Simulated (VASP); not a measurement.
Here is a VASP 6.6.1 calculation.

File INCAR:

```
SYSTEM = GeB4P
PREC = Accurate ; ENCUT = 600
EDIFF = 1E-7 ; ISMEAR = 0
SIGMA = 0.1 ; LREAL = .False.
LASPH = .True. ; NELM = 80
ALGO = Normal ; ISIF = 3
LWAVE = .False. ; LCHARG = .False.
GGA = PE ; IBRION = 2
NSW = 90 ; EDIFFG = -0.04
```

KPOINTS

```
regular mesh
0
Gamma
  4 4 4
  0 0 0
```

File POSCAR:

```
GeB4P
1.0
    3.9632448000      0.0000000000      0.0000000000
    0.0000000000      3.9632448000      0.0000000000
    0.0000000000      0.0000000000      5.5887034000
Ge B P
1 4 1
Direct
    0.0000000000      0.0000000000      0.0000000000
    0.5000000000      0.0000000000      0.7490356600
    0.0000000000      0.5000000000      0.2509643400
    0.5000000000      0.0000000000      0.2509643400
    0.0000000000      0.5000000000      0.7490356600
    0.5000000000      0.5000000000      0.5000000000
```

Potentials or basis: VASP PAW PBE potentials, release 64 (Ge_d, B, P).

The run is started by

```console
$ cat potpaw_PBE.64/Ge_d/POTCAR potpaw_PBE.64/B/POTCAR potpaw_PBE.64/P/POTCAR > POTCAR
$ mpirun -np 1 vasp_std > vasp.out
```

(1) Predict the relaxed volume.

(2) What does it give for the space group after relaxing (to 0.1 Å)?

(3) What does it give for the relaxed cell?

## Answers

(1) 10.19 Å³/atom.

(2) P4/mmm (No. 123).

(3) a = 4.288 Å, b = 4.288 Å, c = 3.323 Å, α = 90.00°, β = 90.00°, γ = 90.00°.

Caveat: the k points lie up to 0.47 Å⁻¹ apart in the final cell; the volume moved by over 15 % at a fixed basis, so the end points are rough; the highest band isn't always empty, so the run may have too few bands.

Run time: the PBE cell relaxation behind this (6 atoms in its input) took 17 min of wall time on one MPI rank of Intel Xeon Platinum 8559C (Emerald Rapids). The host was shared, so the time is rough.

A second look at the settings:

There is a warning in the output of the VASP run above:

```
Your highest band is occupied at some k-points! Unless you are
performing a calculation for an insulator or semiconductor, without
unoccupied bands, you have included TOO FEW BANDS!! Please increase
the parameter NBANDS in file INCAR to ensure that the highest band
is unoccupied at all k-points. It is always recommended to include
a few unoccupied bands to accelerate the convergence of
molecular-dynamics runs (even for insulators or semiconductors),
since the presence of unoccupied bands improves wavefunction
prediction and helps to suppress 'band-crossings'.
```

With 19 bands the highest one wasn't always empty. A run without an empty band can't tell whether further states should be occupied, and if they should, its results are off.

The run was repeated with this line in the INCAR, all else as before:

```
NBANDS = 27
```

The warning no longer appears.

|  | first run | second run |
| --- | --- | --- |
| relaxed volume per atom (Å³) | 10.19 | 10.18 |
| relaxed length of the first cell vector (Å) | 4.288 | 4.287 |
| relaxed length of the third cell vector (Å) | 3.323 | 3.323 |

Here the values hardly move, which could only be known by checking.

Both runs used VASP 6.6.1, the later one in a build with local bug fixes. The second took 24 min on one core of an Intel Xeon 6975P-C, on a shared host.
